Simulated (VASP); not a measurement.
# How thick must a slab of Pb(111) be?, part 4 of 7 (continued)

How many layers does a slab of Pb(111) need before surface energy, work function and relaxation settle?

VASP 6.6.1; PBE; plane waves and PAW (Pb).

So far. Step 8 (Relaxing the slab, layers 6): The run ended after 10 ionic steps, 0.031 eV below its first step, once the forces on the free atoms met EDIFFG = -0.01. Step 9 (The vacuum level, layers 6): The vacuum level lies 3.80 eV above the Fermi level at the upper face; both faces agree, as the slab has next to no dipole.

### Step 11. The vacuum level, layers 7

Changes to INCAR since step 10:

```diff
@@ -15,7 +15,6 @@
 KPAR = 4
-IBRION = 2
-NSW = 50
-ISIF = 2
-EDIFFG = -0.01
-POTIM = 0.4
-MAXMIX = 40
+IDIPOL = 3
+LDIPOL = .TRUE.
+DIPOL = 0.5 0.5 0.5
+LVHAR = .TRUE.
+LVACPOTAV = .TRUE.
```

POSCAR

```
Pb
1.0
    3.5566619275      0.0000000000      0.0000000000
    1.7783309637      3.0801595819      0.0000000000
    0.0000000000      0.0000000000     32.4240138198
Pb
7
Direct
    0.0000000000      0.0000000000      0.2367779000
    0.3333333300      0.3333333300      0.3208638473
    0.6666666700      0.6666666700      0.4102791006
    0.0000000000      0.0000000000      0.5000000000
    0.3333333300      0.3333333300      0.5897208994
    0.6666666700      0.6666666700      0.6791361527
    0.0000000000      0.0000000000      0.7632221000
```

KPOINTS is that of step 10.

The run is started by

```
$ mpirun -np 4 vasp_std
```

Output:

```text
[... set-up lines as in an earlier step ...]
 entering main loop
       N       E                     dE             d eps       ncg     rms          rms(c)
DAV:   1     0.118538995730E+03    0.11854E+03   -0.64433E+03   798   0.656E+02
DAV:   2    -0.107357628807E+02   -0.12927E+03   -0.12384E+03  1123   0.122E+02
DAV:   3    -0.240618443320E+02   -0.13326E+02   -0.13031E+02   958   0.457E+01
DAV:   4    -0.247365164715E+02   -0.67467E+00   -0.66776E+00  1266   0.101E+01
[...]
RMM:  21    -0.245963295941E+02   -0.16661E-04   -0.87550E-07   655   0.223E-03    0.744E-04
RMM:  22    -0.245963359734E+02   -0.63793E-05   -0.70351E-07   622   0.194E-03    0.921E-04
RMM:  23    -0.245963368473E+02   -0.87396E-06   -0.57419E-08   416   0.106E-03
 [... a notice as in an earlier step ...]

 [... a notice as in an earlier step ...]

   1 F= -.24596337E+02 E0= -.24594075E+02  d E =-.678647E-02
```

It took 10 s on 4 MPI ranks; peak memory 0.81 GiB; 36 s of CPU time.

OUTCAR, selected parts (step 11):

```text
  Total        0.0559046      0.0559046     -0.0738933     -0.0000000      0.0000000      0.0000000
  in kB        0.2521594      0.2521594     -0.3332984     -0.0000000      0.0000000      0.0000000
  external PRESSURE =       0.0570068 kB  Pullay stress =       0.0000000 kB

 POSITION                                       TOTAL-FORCE (eV/Angst)
 -----------------------------------------------------------------------------------
      0.00000      0.00000      7.67729         0.000000     -0.000000      0.009643
      1.77833      1.02672     10.40369        -0.000000     -0.000000     -0.003347
      3.55666      2.05344     13.30290         0.000000      0.000000     -0.008847
      0.00000      0.00000     16.21201         0.000000      0.000000     -0.000000
      1.77833      1.02672     19.12112        -0.000000     -0.000000      0.008847
      3.55666      2.05344     22.02032         0.000000      0.000000      0.003347
      0.00000      0.00000     24.74672         0.000000      0.000000     -0.009643
 -----------------------------------------------------------------------------------
    total drift:                               -0.000000     -0.000000      0.000000

  FREE ENERGIE OF THE ION-ELECTRON SYSTEM (eV)
  ---------------------------------------------------
  free  energy   TOTEN  =       -24.5963368473 eV

  energy  without entropy=      -24.5895503762  energy(sigma->0) =      -24.59407469

[... 2 parts as in an earlier step ...]

[... 1 further part left out ...]
[key lines of the parts left out:]
E-fermi :   1.5517
```

The program warns that the highest band is occupied in this run, so too few bands may distort its numbers.

The vacuum level lies 3.62 eV above the Fermi level at the upper face; both faces agree, as the slab has next to no dipole.

The program found no field-free point at its default tolerance, but its printed level agrees with the flat part of the planar average.

### Step 12. Relaxing the slab, layers 8

System of this step: Pb(111). The cell holds 8 atoms: 8 Pb. Its edges and angles: a = 3.557 Å, b = 3.557 Å, c = 35.328 Å, α = 90.0°, β = 90.0°, γ = 60.0°. It derives from Pb. 8 layers of fcc Pb, cut at this functional's lattice. Vacuum lies along c.

INCAR

```
SYSTEM = Pb
PREC = Normal
ENCUT = 320
EDIFF = 1E-06
NELM = 120
ISMEAR = 1
SIGMA = 0.15
LREAL = .FALSE.
ALGO = Fast
GGA = PE
NBANDS = 24
LORBIT = 11
LWAVE = .FALSE.
LCHARG = .FALSE.
KPAR = 4
IBRION = 2
NSW = 50
ISIF = 2
EDIFFG = -0.01
POTIM = 0.4
MAXMIX = 40
```

POSCAR

```
Pb
1.0
    3.5566619275      0.0000000000      0.0000000000
    1.7783309637      3.0801595819      0.0000000000
    0.0000000000      0.0000000000     35.3280161230
Pb
8
Direct
    0.6666666700      0.6666666700      0.2122961000
    0.0000000000      0.0000000000      0.2944972100
    0.3333333300      0.3333333300      0.3766983300
    0.6666666700      0.6666666700      0.4588994400
    0.0000000000      0.0000000000      0.5411005600
    0.3333333300      0.3333333300      0.6233016700
    0.6666666700      0.6666666700      0.7055027900
    0.0000000000      0.0000000000      0.7877039000
```

KPOINTS is that of step 11.

The run is started by

```
$ mpirun -np 4 vasp_std
```

Output:

```text
[banner, memory and clock lines left out]
running    4 mpi-ranks, on    1 nodes
[...]
LDA part: xc-table for (Slater+PW92), standard interpolation
 POSCAR, INCAR and KPOINTS ok, starting setup
[...]
entering main loop
       N       E                     dE             d eps       ncg     rms          rms(c)
DAV:   1     0.136154214223E+03    0.13615E+03   -0.71586E+03   912   0.659E+02
DAV:   2    -0.118569987903E+02   -0.14801E+03   -0.14051E+03  1288   0.125E+02
DAV:   3    -0.275708014139E+02   -0.15714E+02   -0.15464E+02  1160   0.464E+01
DAV:   4    -0.282744932056E+02   -0.70369E+00   -0.70081E+00  1376   0.101E+01
[...]
RMM:  21    -0.281545577303E+02   -0.53527E-05   -0.24768E-07   384   0.140E-03    0.131E-03
RMM:  22    -0.281545638273E+02   -0.60971E-05   -0.29492E-07   392   0.144E-03    0.186E-04
RMM:  23    -0.281545643163E+02   -0.48894E-06   -0.15492E-08   310   0.106E-03
 [... a notice as in an earlier step ...]

   1 F= -.28154564E+02 E0= -.28153566E+02  d E =-.281546E+02
[... from here on, the cycles between the ionic steps are left out ...]
   2 F= -.28161571E+02 E0= -.28160696E+02  d E =-.700684E-02
   3 F= -.28177054E+02 E0= -.28176501E+02  d E =-.224895E-01
   4 F= -.28180883E+02 E0= -.28180595E+02  d E =-.263191E-01
   5 F= -.28183914E+02 E0= -.28183579E+02  d E =-.293500E-01
   6 F= -.28183916E+02 E0= -.28183584E+02  d E =-.293520E-01
   7 F= -.28184837E+02 E0= -.28184500E+02  d E =-.920584E-03
   8 F= -.28185933E+02 E0= -.28185590E+02  d E =-.201687E-02
   9 F= -.28186126E+02 E0= -.28185765E+02  d E =-.192806E-03
  10 F= -.28186503E+02 E0= -.28186096E+02  d E =-.569799E-03
  11 F= -.28186342E+02 E0= -.28185853E+02  d E =-.408621E-03
  12 F= -.28186586E+02 E0= -.28186149E+02  d E =-.653065E-03
  13 F= -.28186785E+02 E0= -.28186361E+02  d E =-.198842E-03
  14 F= -.28186954E+02 E0= -.28186547E+02  d E =-.367770E-03
  15 F= -.28187182E+02 E0= -.28186794E+02  d E =-.228191E-03
  16 F= -.28187504E+02 E0= -.28187193E+02  d E =-.549724E-03
  17 F= -.28187518E+02 E0= -.28187224E+02  d E =-.563735E-03
  18 F= -.28187702E+02 E0= -.28187469E+02  d E =-.184334E-03
 trial-energy change:   -0.000184  1 .order   -0.000174   -0.000302   -0.000045
 step:  12.8228(harm= 13.2610)  dis= 0.01453  next Energy=   -28.187705 (dE=-0.187E-03)
 reached required accuracy - stopping structural energy minimisation
```

Run time: 84 s. Hardware: 4 MPI ranks; peak memory 0.98 GiB.

Parts of OUTCAR (step 12):

```text
  Total       -1.2091603     -1.2091603      0.0189519      0.0000000      0.0000000      0.0000000
  in kB       -5.0056376     -5.0056376      0.0784563      0.0000000      0.0000000      0.0000000
  external PRESSURE =      -3.3109396 kB  Pullay stress =       0.0000000 kB

 POSITION                                       TOTAL-FORCE (eV/Angst)
 -----------------------------------------------------------------------------------
      3.55666      2.05344      7.50252        -0.000000      0.000000     -0.001113
      0.00000      0.00000     10.27429         0.000000      0.000000     -0.000975
      1.77833      1.02672     13.26097        -0.000000      0.000000      0.004726
      3.55666      2.05344     16.18029        -0.000000     -0.000000     -0.001137
      0.00000      0.00000     19.14773         0.000000      0.000000      0.001137
      1.77833      1.02672     22.06705         0.000000     -0.000000     -0.004726
      3.55666      2.05344     25.05372        -0.000000      0.000000      0.000975
      0.00000      0.00000     27.82550         0.000000     -0.000000      0.001113
 -----------------------------------------------------------------------------------
    total drift:                               -0.000002     -0.000001      0.000028

  FREE ENERGIE OF THE ION-ELECTRON SYSTEM (eV)
  ---------------------------------------------------
  free  energy   TOTEN  =       -28.1877020566 eV

  energy  without entropy=      -28.1870017234  energy(sigma->0) =      -28.18746861

[... 1 part as in an earlier step ...]

[... 3 further parts left out ...]
[key lines of the parts left out:]
E-fermi :   1.7051
```

The run ended after 18 ionic steps, 0.033 eV below its first step, once the forces on the free atoms met EDIFFG = -0.01.

The program warns that the highest band is occupied in this run, so too few bands may distort its numbers.

### Step 13. The vacuum level, layers 8

Changes to INCAR since step 12:

```diff
@@ -15,7 +15,6 @@
 KPAR = 4
-IBRION = 2
-NSW = 50
-ISIF = 2
-EDIFFG = -0.01
-POTIM = 0.4
-MAXMIX = 40
+IDIPOL = 3
+LDIPOL = .TRUE.
+DIPOL = 0.5 0.5 0.5
+LVHAR = .TRUE.
+LVACPOTAV = .TRUE.
```

POSCAR

```
Pb
1.0
    3.5566619275      0.0000000000      0.0000000000
    1.7783309637      3.0801595819      0.0000000000
    0.0000000000      0.0000000000     35.3280161230
Pb
8
Direct
    0.6666666700      0.6666666700      0.2123673542
    0.0000000000      0.0000000000      0.2908255965
    0.3333333300      0.3333333300      0.3753668822
    0.6666666700      0.6666666700      0.4580016016
    0.0000000000      0.0000000000      0.5419983984
    0.3333333300      0.3333333300      0.6246331178
    0.6666666700      0.6666666700      0.7091744035
    0.0000000000      0.0000000000      0.7876326458
```

KPOINTS is that of step 12.

The run is started by

```
$ mpirun -np 4 vasp_std
```

Output:

```text
[... set-up lines as in an earlier step ...]
 entering main loop
       N       E                     dE             d eps       ncg     rms          rms(c)
DAV:   1     0.136378392026E+03    0.13638E+03   -0.71585E+03   912   0.659E+02
DAV:   2    -0.119516694546E+02   -0.14833E+03   -0.14075E+03  1296   0.125E+02
DAV:   3    -0.275949609450E+02   -0.15643E+02   -0.15389E+02  1184   0.463E+01
DAV:   4    -0.282962724493E+02   -0.70131E+00   -0.69916E+00  1312   0.100E+01
[...]
RMM:  22    -0.281877001360E+02   -0.80986E-05   -0.24882E-07   565   0.133E-03    0.119E-03
RMM:  23    -0.281877041899E+02   -0.40539E-05   -0.29005E-07   608   0.151E-03    0.114E-03
RMM:  24    -0.281877044294E+02   -0.23951E-06   -0.15891E-08   431   0.988E-04
 [... a notice as in an earlier step ...]

 [... a notice as in an earlier step ...]

   1 F= -.28187704E+02 E0= -.28187472E+02  d E =-.696749E-03
```

Elapsed: 13 s, on 4 MPI ranks; peak memory 0.89 GiB.

Parts of OUTCAR (step 13):

```text
  Total       -1.2076243     -1.2076243      0.0207006      0.0000000     -0.0000000      0.0000000
  in kB       -4.9992790     -4.9992790      0.0856956      0.0000000     -0.0000000      0.0000000
  external PRESSURE =      -3.3042875 kB  Pullay stress =       0.0000000 kB

 POSITION                                       TOTAL-FORCE (eV/Angst)
 -----------------------------------------------------------------------------------
      3.55666      2.05344      7.50252         0.000000     -0.000000     -0.001475
      0.00000      0.00000     10.27429        -0.000000     -0.000000     -0.001432
      1.77833      1.02672     13.26097        -0.000000     -0.000000      0.004620
      3.55666      2.05344     16.18029         0.000000     -0.000000     -0.001154
      0.00000      0.00000     19.14773        -0.000000     -0.000000      0.001154
      1.77833      1.02672     22.06705         0.000000     -0.000000     -0.004620
      3.55666      2.05344     25.05372         0.000000      0.000000      0.001432
      0.00000      0.00000     27.82550        -0.000000      0.000000      0.001475
 -----------------------------------------------------------------------------------
    total drift:                               -0.000002     -0.000001      0.000017

  FREE ENERGIE OF THE ION-ELECTRON SYSTEM (eV)
  ---------------------------------------------------
  free  energy   TOTEN  =       -28.1877044294 eV

  energy  without entropy=      -28.1870076806  energy(sigma->0) =      -28.18747218

[... 2 parts as in an earlier step ...]

[... 1 further part left out ...]
[key lines of the parts left out:]
E-fermi :   1.7048
```

The planar average of the electrostatic potential oscillates, so the rows of the table below give means over windows of 2.87 Å about each position, cut where the curve ends. Its maxima inside the range that stand out by 2 % of the span (Å: eV): 8.9: 1.12, 11.8: 1.74, 14.7: 1.58, 17.7: 1.70, 20.6: 1.58, 23.5: 1.74, 26.4: 1.12. Its minima: 7.5: -10.1, 10.3: -10.1, 13.2: -10.2, 16.2: -10.1, 19.1: -10.1, 22.1: -10.2, 25.1: -10.1, 27.8: -10.1.

Zero at the Fermi level. Planar average of the electrostatic potential against height; means over each step:

height (Å), planar average of the electrostatic potential (eV) and a bar from the least value:
```
     1.44        3.8 ##############################
     4.30        3.7 ##############################
     7.17       -4.3 ##
    10.04       -4.7 
    12.91       -4.6 #
    15.78       -4.6 #
    18.65       -4.5 #
    21.52       -4.6 #
    24.39       -4.4 ##
    27.26       -4.8 
    30.13        3.0 ###########################
    33.00        3.8 ##############################
```

The program warns that the highest band is occupied in this run, so too few bands may distort its numbers.

The vacuum level lies 3.83 eV above the Fermi level at the upper face; both faces agree, as the slab has next to no dipole.

The program found no field-free point at its default tolerance, but its printed level agrees with the flat part of the planar average.

### A check: too few bands

The log of the relaxation in step 12 has this warning:

```text
|     Your highest band is occupied at some k-points! Unless you are          |
|     performing a calculation for an insulator or semiconductor, without     |
|     unoccupied bands, you have included TOO FEW BANDS!! Please increase     |
|     the parameter NBANDS in file INCAR to ensure that the highest band      |
|     is unoccupied at all k-points. It is always recommended to include      |
|     a few unoccupied bands to accelerate the convergence of                 |
|     molecular-dynamics runs (even for insulators or semiconductors),        |
|     since the presence of unoccupied bands improves wavefunction            |
|     prediction and helps to suppress 'band-crossings'.                      |
```

With 24 bands, the top one holds electrons at some k points. With no empty band above it, the run can't tell whether further states should hold some too. If they should, the Fermi level and all that follows from it are off.

The rerun has more bands. Changes to INCAR:

```diff
-NBANDS = 24
+NBANDS = 40
```

Before and after:

| run | bands | energy (eV) | Fermi energy (eV) | wall time |
| --- | --- | --- | --- | --- |
| first run | 24 | -28.1875 | 1.705 | 84 s |
| the same again | 24 | -28.1875 | 1.705 | 2.4 min |
| test | 32 | -28.1874 | 1.702 | 3.2 min |
| rerun | 40 | -28.1875 | 1.705 | 3.5 min |

The last two rows agree within 0.003 eV, so these results are converged in this setting to about that. The warning on the bands is gone from the rerun's log. The first run was on 4 MPI ranks of Intel Xeon 6975P-C (Granite Rapids), shared host. The new runs used another build of VASP 6.6.1, on 4 MPI ranks of AMD EPYC (Zen 3) in a virtual machine, shared host.

The tabulated results hardly change.

### A check: too few bands

The log of the work-function run in step 13 has this warning:

```text
|     Your highest band is occupied at some k-points! Unless you are          |
|     performing a calculation for an insulator or semiconductor, without     |
|     unoccupied bands, you have included TOO FEW BANDS!! Please increase     |
|     the parameter NBANDS in file INCAR to ensure that the highest band      |
|     is unoccupied at all k-points. It is always recommended to include      |
|     a few unoccupied bands to accelerate the convergence of                 |
|     molecular-dynamics runs (even for insulators or semiconductors),        |
|     since the presence of unoccupied bands improves wavefunction            |
|     prediction and helps to suppress 'band-crossings'.                      |
```

With 24 bands, the top one holds electrons at some k points. With no empty band above it, the run can't tell whether further states should hold some too. If they should, the Fermi level and all that follows from it are off.

The log of the same run has this warning:

```text
|     Did not find any points to average over, which means that no vacuum     |
|     field-free region was found. Please increase the size of  your cell     |
|     in the dimension of the dipole correction to obtain accurate            |
|     workfunction values.                                                    |
```

Levels are measured from the potential in the vacuum, so it has to be flat there. Widening the vacuum shows whether it was wide enough.

The rerun has more bands and has 16 Å more vacuum, with the slab unchanged. Changes to INCAR:

```diff
-NBANDS = 24
+NBANDS = 40
```

Before and after:

| run | bands | cell height (Å) | work function, upper face (eV) | wall time |
| --- | --- | --- | --- | --- |
| first run | 24 | 35.3 | 3.830 | 13 s |
| the same again | 24 | 35.3 | 3.830 | 32 s |
| test | 32 | 43.3 | 3.831 | 41 s |
| rerun | 40 | 51.3 | 3.831 | 65 s |

The last step of the series changes these results by at most 0.001 eV, which is about how well the rerun is converged in these settings. The warning on the bands is gone from the rerun's log. The rerun's log still has the warning on the vacuum. The first run was on 4 MPI ranks of Intel Xeon 6975P-C (Granite Rapids), shared host. The new runs used another build of VASP 6.6.1, on 4 MPI ranks of AMD EPYC (Zen 3) in a virtual machine, shared host.

The work function at the upper face goes from 3.830 to 3.831 eV (0.0 %). The other numbers above are still those of the first settings.

(Part 4 of 7 ends here.)

[Lines on the potential files, build, host, timing and source positions are cut from VASP's logs without a mark.]

[Logs are printed without paths, hosts, clocks, repeated set-up lines and the standing remarks that a program may print on its own settings, such as how far it seeks lower states.]

[Hosts, paths, dates, database ids (printed as entryN), source tags and the programs' standing remarks are cut or masked in the printed files.]

[Runs that stopped without an error message from VASP are left out.]

[In band tables of VASP the shares of atoms and orbitals are scaled to a sum of 1 inside the atoms' spheres.]
